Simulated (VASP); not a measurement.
Ba3O:

```xyz
4
Lattice="4.9021 0.0000 0.0000 0.0000 4.9021 0.0000 0.0000 0.0000 4.9021" Properties=species:S:1:pos:R:3 pbc="T T T"
Ba    0.0000    2.4510    2.4510
Ba    2.4510    0.0000    2.4510
Ba    2.4510    2.4510    0.0000
O     0.0000    0.0000    0.0000
```

* Program: VASP 6.6.1
* Task: relaxation of cell and atoms
* Functional: PBE
* Potentials or basis: VASP PAW PBE potentials, release 64 (Ba_sv, O)
* Cutoff: 600 eV
* k mesh: 10 × 10 × 10
* Occupations: gaussian, width 0.1 eV
* Spin: no spin polarisation

At the start: pressure 3.0 GPa; volume 29.45 Å³/atom.

Task: How do energy, volume and symmetry change on relaxing?

Result: Over 4 steps the energy falls by 45.9 meV/atom and the volume is 35.14 Å³/atom (+19.3 %); space group Pm-3m (No. 221, to 0.05 Å).

The path:
| step | energy change (eV) | largest force (eV/Å) | pressure (GPa) | volume (Å³) |
| --- | --- | --- | --- | --- |
| 1 | 0.0000 | 0.0000 | 3.01 | 117.80 |
| 2 | -0.1294 | 0.0000 | 1.38 | 127.49 |
| 3 | -0.1806 | 0.0000 | 0.29 | 137.48 |
| 4 | -0.1835 | 0.0000 | 0.01 | 140.55 |

Final structure:
```
Ba O
1.0
     5.19923    0.00000    0.00000
     0.00000    5.19923    0.00000
     0.00000    0.00000    5.19923
Ba O
3 1
Cartesian
  0.0000 2.5996 2.5996
  2.5996 0.0000 2.5996
  2.5996 2.5996 0.0000
  0.0000 0.0000 0.0000
```

Caveat: the volume moved by over 15 % at a fixed basis, so the end points are rough.

The PBE cell relaxation behind this (4 atoms in its input) took 19 min on one MPI rank of AMD EPYC 7R43 (Zen 3). Command: `mpirun -np 1 vasp_std > vasp.out`. The host was shared with other jobs, which can slow a run.

A closer look at the VASP input:

The output of the VASP run above holds a warning:

```
Your highest band is occupied at some k-points! Unless you are
performing a calculation for an insulator or semiconductor, without
unoccupied bands, you have included TOO FEW BANDS!! Please increase
the parameter NBANDS in file INCAR to ensure that the highest band
is unoccupied at all k-points. It is always recommended to include
a few unoccupied bands to accelerate the convergence of
molecular-dynamics runs (even for insulators or semiconductors),
since the presence of unoccupied bands improves wavefunction
prediction and helps to suppress 'band-crossings'.
```

With 22 bands the highest one wasn't always empty. A run without an empty band can't tell whether further states should be occupied, and if they should, its results are off.

So the calculation was run again with this line in the INCAR, all else as before:

```
NBANDS = 31
```

The warning no longer appears.

|  | first run | second run |
| --- | --- | --- |
| energy per atom, σ → 0 (eV) | -2.6396 | -2.6441 |
| relaxed volume per atom (Å³) | 35.14 | 34.94 |
| relaxed length of the first cell vector (Å) | 5.199 | 5.189 |

With the change the energy per atom falls by 0.0045 eV. As far as this setting goes, the second run's values are the better ones. But the second run ends far from its input cell, whose plane waves it kept, so it should be relaxed again from there. The other settings and the input cell are as before, and weren't tested.

Both runs used VASP 6.6.1, the later one in a build with local bug fixes that don't change this comparison. The second took 6.6 min on one core of an Intel Xeon 6975P-C, on a shared host.
